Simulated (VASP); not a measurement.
# GaN (I-4m2) in VASP: a series of runs, part 2 of 2

VASP 6.6.1.

## (3) Dielectric tensor, r2SCAN (epitaxial xy strain +2.0%)

File INCAR:

```
PREC = Accurate
ENCUT = 520
EDIFF = 1E-8
ISMEAR = 0
SIGMA = 0.01
LREAL = F
LASPH = T
NELM = 60
ALGO = Normal
ISIF = 2
LWAVE = F
LCHARG = F
METAGGA = R2SCAN
LMIXTAU = T
LCALCEPS = T
```

File KPOINTS:

```
Automatic mesh
0
Gamma
  8 8 8
```

File POSCAR:

```
GaN
1.0
    0.0000000000      2.2939315919      2.1991652385
    2.2939315919      0.0000000000      2.1991652385
    2.2939315919      2.2939315919      0.0000000000
Ga N
1 1
Direct
    0.0000000000      0.0000000000      0.0000000000
    0.2500000000      0.2500000000      0.2500000000
```

Potentials or basis: VASP PAW PBE potentials, release 64 (Ga_d, N).

Started as:

```sh
$ cat potpaw_PBE.64/Ga_d/POTCAR potpaw_PBE.64/N/POTCAR > POTCAR
$ mpirun -np 1 vasp_std > vasp.out
```

OUTCAR:

```text
PREC = Accurate
   ENCUT = 520
   EDIFF = 1E-8
   ISMEAR = 0
   LREAL = F
   LASPH = T
   NELM = 60
   ISIF = 2
   METAGGA = R2SCAN

 ion  position               nearest neighbor table
   1  0.000  0.000  0.000-   2 1.96   2 1.96   2 1.96   2 1.96
   2  0.250  0.250  0.250-   1 1.96   1 1.96   1 1.96   1 1.96

  LATTYP: Found a body centered tetragonal cell.
 ALAT       =     3.2441091684
 C/A-ratio  =     1.3557899099

  Lattice vectors:

 A1 = (   0.0000000000,  -2.2939315919,  -2.1991652385)
 A2 = (   0.0000000000,   2.2939315919,  -2.1991652385)
 A3 = (   2.2939315919,   0.0000000000,   2.1991652385)

Analysis of symmetry for initial positions (statically):
=====================================================================
 Subroutine PRICEL returns:
 Original cell was already a primitive cell.

 Routine SETGRP: Setting up the symmetry group for a
 body centered tetragonal supercell.

 Subroutine GETGRP returns: Found  8 space group operations
 (whereof  8 operations were pure point group operations)
 out of a pool of 16 trial point group operations.

The static configuration has the point symmetry D_2d.

Analysis of symmetry for dynamics (positions and initial velocities):
=====================================================================
 Subroutine PRICEL returns:
 Original cell was already a primitive cell.

 Routine SETGRP: Setting up the symmetry group for a
 body centered tetragonal supercell.

 Subroutine GETGRP returns: Found  8 space group operations
 (whereof  8 operations were pure point group operations)
 out of a pool of 16 trial point group operations.

[... 529 lines left out ...]
      4      -8.6235      2.00000
      5      -8.5579      2.00000
      6      -8.0708      2.00000
      7      -0.4133      2.00000
      8       3.4444      2.00000
      9       3.7533      2.00000
     10   10000.0000      0.00000
     11   10000.0000      0.00000
     12   10000.0000      0.00000
     13   10000.0000      0.00000

 [... further k-points ...]

------------------------ aborting loop because EDIFF is reached ----------------------------------------

            Ionic dipole moment: p[ion]=(     5.73483     5.73483     5.49791 ) |e| Angst

 Total electronic dipole moment: p[elc]=(     0.00012     0.00012     0.00580 ) |e| Angst

 MACROSCOPIC STATIC DIELECTRIC TENSOR (including local field effects)
 ------------------------------------------------------
           5.533073     0.000000     0.000000
          -0.000000     5.533073     0.000000
           0.000000     0.000000     5.451249
 ------------------------------------------------------

 PIEZOELECTRIC TENSOR (including local field effects) (e Angst)
          XX          YY          ZZ          XY          YZ          ZX
  --------------------------------------------------------------------------------
  x     0.00000     0.00000     0.00000     0.00000    -1.42645     0.00000
  y     0.00000     0.00000     0.00000     0.00000     0.00000    -1.42642
  z     0.00000     0.00000     0.00000    -1.49755     0.00000     0.00000

 PIEZOELECTRIC TENSOR (including local field effects) (C/m^2)
          XX          YY          ZZ          XY          YZ          ZX
  --------------------------------------------------------------------------------
  x     0.00000     0.00000     0.00000     0.00000    -0.98746     0.00000
  y     0.00000     0.00000     0.00000     0.00000     0.00000    -0.98743
  z     0.00000     0.00000     0.00000    -1.03668     0.00000     0.00000

 BORN EFFECTIVE CHARGES (including local field effects) (in |e|, cummulative output)
 ---------------------------------------------------------------------------------
 ion    1
    1     2.70452     0.00000    -0.00000
    2     0.00000     2.70452    -0.00000
    3     0.00000     0.00000     2.62648
 ion    2
    1    -2.70452     0.00000     0.00000
    2     0.00000    -2.70452     0.00000
    3     0.00000     0.00000    -2.62648

  FORCE on cell =-STRESS in cart. coord.  units (eV):
  Direction    XX          YY          ZZ          XY          YZ          ZX
  --------------------------------------------------------------------------------------
  -------------------------------------------------------------------------------------
  Total       -0.5744175     -0.5744175      0.1467710      0.0000000     -0.0000000     -0.0000000
  in kB      -39.7639473    -39.7639473     10.1601934      0.0000000     -0.0000000     -0.0000000
  external PRESSURE =     -23.1225670 kB  Pullay stress =       0.0000000 kB

 VOLUME and BASIS-vectors are now :
 -----------------------------------------------------------------------------
  energy-cutoff  :      520.00
  volume of cell :       23.14
      direct lattice vectors                 reciprocal lattice vectors
     0.000000000  2.293931592  2.199165239    -0.217966395  0.217966395  0.227358996
     2.293931592  0.000000000  2.199165239     0.217966395 -0.217966395  0.227358996
     2.293931592  2.293931592  0.000000000     0.217966395  0.217966395 -0.227358996

 POSITION                                       TOTAL-FORCE (eV/Angst)
 -----------------------------------------------------------------------------------
      0.00000      0.00000      0.00000        -0.000000     -0.000000      0.000000
      1.14697      1.14697      1.09958         0.000000      0.000000     -0.000000
 -----------------------------------------------------------------------------------
    total drift:                                0.000007      0.000007      0.000016

  FREE ENERGIE OF THE ION-ELECTRON SYSTEM (eV)
  ---------------------------------------------------
  free  energy   TOTEN  =       -21.8844009542 eV

  energy  without entropy=      -21.8844009542  energy(sigma->0) =      -21.88440095
```

stdout:

```text
POSCAR found type information on POSCAR GaN
 POSCAR found :  2 types and       2 ions
 scaLAPACK will be used
 -----------------------------------------------------------------------------
|                                                                             |
[... 116 lines left out ...]
dp_tot=(  0.260E-06  0.339E-06  0.567E-02 )  diag[e(oo)]=(    ---      ---    5.43096 )
 p_tot=(  0.573E+01  0.573E+01  0.550E+01 )
dp_tot=(  0.252E-06  0.332E-06  0.568E-02 )  diag[e(oo)]=(    ---      ---    5.43903 )
 p_tot=(  0.573E+01  0.573E+01  0.550E+01 )
dp_tot=(  0.280E-06  0.360E-06  0.569E-02 )  diag[e(oo)]=(    ---      ---    5.44591 )
 final diagonalization full
 p_tot=(  0.573E+01  0.573E+01  0.550E+01 )
dp_tot=(  0.294E-06  0.375E-06  0.569E-02 )  diag[e(oo)]=(    ---      ---    5.45125 )
```

Wall time 14 min (1 thread of Intel Xeon 6975P-C (Granite Rapids), shared host); peak memory 0.42 GiB.

Results:

```
Band gap on the k mesh                  : 1.92 eV
Electronic dielectric tensor (diagonal) : 5.53, 5.53, 5.45
Born charges (mean of the diagonal)     : Ga +2.68; N -2.68 e
```

Mean-field levels at points of the mesh, in eV from the valence-band top:
```
           k point  band 5  band 6  band 7  band 8  band 9  band 10  band 11  band 12  band 13
(0.00, 0.00, 0.00)  -13.61  -13.61   -0.18   -0.18    0.00     1.92    10.73    10.86    10.86
(0.50, 0.00, 0.00)  -13.55  -12.48   -7.20   -1.26   -0.95     4.92     9.27    10.51    11.20
(0.50, 0.50, 0.00)  -13.52  -11.96   -5.98   -3.07   -3.07     3.48     6.58    12.78    14.55
(0.50, 0.00, 0.50)  -13.54  -12.17   -6.44   -2.76   -2.73     3.74     7.29    12.16    14.27
```

Electronic dielectric tensor:
```
5.53 0.00 0.00
0.00 5.53 0.00
0.00 0.00 5.45
```

Born effective charge tensors (e):
atom 1, Ga
```
2.70 0.00 0.00
0.00 2.70 0.00
0.00 0.00 2.63
```
atom 2, N
```
-2.70  0.00  0.00
 0.00 -2.70  0.00
 0.00  0.00 -2.63
```

Dipole moments of the cell (e·Å, modulo the quantum; the electronic one includes what the last applied field induces): ionic 5.735, 5.735, 5.498; electronic 0.000, 0.000, 0.006

Caveat: the cell differs from its parent crystal (epitaxial xy strain +2.0%); the structure was generated, so it needn't be the stable form of GaN; the PAW data sets were made with another functional, which shifts forces and pressure a little.

## (4) Dielectric tensor, r2SCAN (epitaxial xy strain +3.0%)

File INCAR:

```
PREC     = Accurate       # precision mode
ENCUT    = 520            # plane-wave cutoff, eV
EDIFF    = 1E-8           # SCF threshold, eV
ISMEAR   = 0              # smearing method
SIGMA    = 0.01           # smearing width, eV
LREAL    = False          # projectors in reciprocal space
LASPH    = True           # aspherical terms in the spheres
NELM     = 60             # most SCF steps
ALGO     = Normal         # electronic algorithm
ISIF     = 2              # what is computed and relaxed
LWAVE    = False          # write WAVECAR
LCHARG   = False          # write CHGCAR
METAGGA  = R2SCAN         # meta-GGA
LMIXTAU  = True         
LCALCEPS = True
```

File KPOINTS:

```
regular mesh
0
Gamma
  8 8 8
```

File POSCAR:

```
GaN
1.0
    0.0000000000      2.3164211173      2.1730578193
    2.3164211173      0.0000000000      2.1730578193
    2.3164211173      2.3164211173      0.0000000000
Ga N
1 1
Direct
    0.0000000000      0.0000000000      0.0000000000
    0.2500000000      0.2500000000      0.2500000000
```

Potentials or basis: VASP PAW PBE potentials, release 64 (Ga_d, N).

Started as:

```sh
$ cat potpaw_PBE.64/Ga_d/POTCAR potpaw_PBE.64/N/POTCAR > POTCAR
$ mpirun -np 1 vasp_std > vasp.out
```

OUTCAR:

```text
PREC = Accurate
   ENCUT = 520
   EDIFF = 1E-8
   ISMEAR = 0
   LREAL = False
   LASPH = True
   NELM = 60
   ISIF = 2
   METAGGA = R2SCAN

 ion  position               nearest neighbor table
   1  0.000  0.000  0.000-   2 1.97   2 1.97   2 1.97   2 1.97
   2  0.250  0.250  0.250-   1 1.97   1 1.97   1 1.97   1 1.97

  LATTYP: Found a body centered tetragonal cell.
 ALAT       =     3.2759141603
 C/A-ratio  =     1.3266878880

  Lattice vectors:

 A1 = (   0.0000000000,  -2.3164211173,  -2.1730578193)
 A2 = (   0.0000000000,   2.3164211173,  -2.1730578193)
 A3 = (   2.3164211173,   0.0000000000,   2.1730578193)

Analysis of symmetry for initial positions (statically):
=====================================================================
 Subroutine PRICEL returns:
 Original cell was already a primitive cell.
[... 580 lines left out ...]
  x    -0.00000     0.00000     0.00000     0.00000    -1.42450     0.00000
  y     0.00000    -0.00000     0.00000    -0.00000     0.00000    -1.42446
  z     0.00000     0.00000     0.00000    -1.53018     0.00000     0.00000

 PIEZOELECTRIC TENSOR (including local field effects) (C/m^2)
          XX          YY          ZZ          XY          YZ          ZX
  --------------------------------------------------------------------------------
  x    -0.00000     0.00000     0.00000     0.00000    -0.97867     0.00000
  y     0.00000    -0.00000     0.00000    -0.00000     0.00000    -0.97865
  z     0.00000     0.00000     0.00000    -1.05127     0.00000     0.00000

 BORN EFFECTIVE CHARGES (including local field effects) (in |e|, cummulative output)
 ---------------------------------------------------------------------------------
 ion    1
    1     2.72565     0.00000     0.00000
    2     0.00000     2.72565     0.00000
    3     0.00000     0.00000     2.60964
 ion    2
    1    -2.72565     0.00000     0.00000
    2     0.00000    -2.72565     0.00000
    3     0.00000     0.00000    -2.60964

  FORCE on cell =-STRESS in cart. coord.  units (eV):
  Direction    XX          YY          ZZ          XY          YZ          ZX
  --------------------------------------------------------------------------------------
  -------------------------------------------------------------------------------------
  Total       -0.9105407     -0.9105407      0.1370165      0.0000000      0.0000000     -0.0000000
  in kB      -62.5566709    -62.5566709      9.4134166      0.0000000      0.0000000     -0.0000000
  external PRESSURE =     -38.5666418 kB  Pullay stress =       0.0000000 kB

 VOLUME and BASIS-vectors are now :
 -----------------------------------------------------------------------------
  energy-cutoff  :      520.00
  volume of cell :       23.32
      direct lattice vectors                 reciprocal lattice vectors
     0.000000000  2.316421117  2.173057819    -0.215850217  0.215850217  0.230090518
     2.316421117  0.000000000  2.173057819     0.215850217 -0.215850217  0.230090518
     2.316421117  2.316421117  0.000000000     0.215850217  0.215850217 -0.230090518

 POSITION                                       TOTAL-FORCE (eV/Angst)
 -----------------------------------------------------------------------------------
      0.00000      0.00000      0.00000        -0.000000     -0.000000     -0.000000
      1.15821      1.15821      1.08653         0.000000      0.000000      0.000000
 -----------------------------------------------------------------------------------
    total drift:                                0.000005      0.000005      0.000021

  FREE ENERGIE OF THE ION-ELECTRON SYSTEM (eV)
  ---------------------------------------------------
  free  energy   TOTEN  =       -21.8683174628 eV

  energy  without entropy=      -21.8683174628  energy(sigma->0) =      -21.86831746
```

Wall time 15 min (1 thread of Intel Xeon 6975P-C (Granite Rapids), shared host); peak memory 0.42 GiB.

What came out:

* Band gap on the k mesh: 1.81 eV
* Electronic dielectric tensor (diagonal): 5.60, 5.60, 5.49
* Born charges (mean of the diagonal): Ga +2.69; N -2.69 e

Electronic dielectric tensor:
```
5.60 0.00 0.00
0.00 5.60 0.00
0.00 0.00 5.49
```

Born effective charge tensors (e):
atom 1, Ga
```
2.73 0.00 0.00
0.00 2.73 0.00
0.00 0.00 2.61
```
atom 2, N
```
-2.73  0.00  0.00
 0.00 -2.73  0.00
 0.00  0.00 -2.61
```

Dipole moments of the cell (e·Å, modulo the quantum; the electronic one includes what the last applied field induces): ionic 5.791, 5.791, 5.433; electronic 0.000, 0.000, 0.006

Caveat: the cell differs from its parent crystal (epitaxial xy strain +3.0%); the structure was generated, so it needn't be the stable form of GaN; the PAW data sets were made with another functional, which shifts forces and pressure a little.

## (5) Summary

```tsv
task	level	potentials or basis	cell	k mesh	cutoff (eV)	GW scheme	GW iterations	cutoff of the response function	frequency points	empty bands	gap on the mesh (eV)
G0W0 quasiparticle levels	PBE	VASP PAW PBE potentials, release 64 (Ga_d_GW, N_GW)	a = 3.178, b = 3.178, c = 3.244 Å, angles 59.3, 59.3, 61.4°, 2 atoms	6 × 6 × 6	500	G0W0	1	150	96	96	-
dielectric tensor	r2SCAN	VASP PAW PBE potentials, release 64 (Ga_d, N)	a = 3.178, b = 3.178, c = 3.244 Å, angles 59.3, 59.3, 61.4°, 2 atoms	8 × 8 × 8	520	-	-	-	-	-	1.92
dielectric tensor	r2SCAN	VASP PAW PBE potentials, release 64 (Ga_d, N)	a = 3.176, b = 3.176, c = 3.276 Å, angles 59.0, 59.0, 62.1°, 2 atoms	8 × 8 × 8	520	-	-	-	-	-	1.81
```

Alike in all rows: no spin polarisation; smearing gaussian 0.01 eV.

Caveats: some runs use coarse meshes; the structure was generated, so it needn't be the stable form of GaN; the PAW data sets were made with another functional, which shifts forces and pressure a little (at least some runs); the cutoff is under 1.25 times the usual one of these potentials, so pressure, stress and relaxed cells hold a basis-set (Pulay) error (at least some runs); screening cutoff and mesh are small and nothing is extrapolated, so the quasiparticle values aren't converged (at least some runs).

Absolute energies hang on the potentials; compare differences alone.

Checking the settings:

The output of one of the VASP runs behind these results (GaN, r2SCAN, 8×8×8 mesh) holds a warning:

```
One or more components of EFIELD_PEAD are too large for comfort. In
all probability, you are too near to the onset of Zener tunneling.
Possible SOLUTIONS:
) Choose a smaller electric field.
) Use a less dense grid of k-points.
```

The finite field is too strong for this gap and k mesh. Near the onset of Zener tunnelling the polarised state is no longer stable, and the response needn't be linear. A weaker field also needs a tight EDIFF, as the signal shrinks with it.

So the calculation was run again with this line in the INCAR, all else as before:

```
EFIELD_PEAD = 0.002 0.002 0.002
```

The warning no longer appears.

|  | first run | second run |
| --- | --- | --- |
| electronic dielectric constant, mean of the diagonal | 5.56 | 5.50 |
| largest Born charge in size, mean of the diagonal (e) | 2.69 | 2.74 |

With the change the largest Born charge rises by 0.05 e and the dielectric constant falls by 0.06 (1.1 %). The weaker field's signal is nearer the noise of the electronic convergence, so the difference is a guide to the uncertainty rather than a correction.

Both runs used VASP 6.6.1, the later one in a build with local bug fixes that don't change this comparison. The second took 12 min on one core of an Intel Xeon 6975P-C, on a shared host.
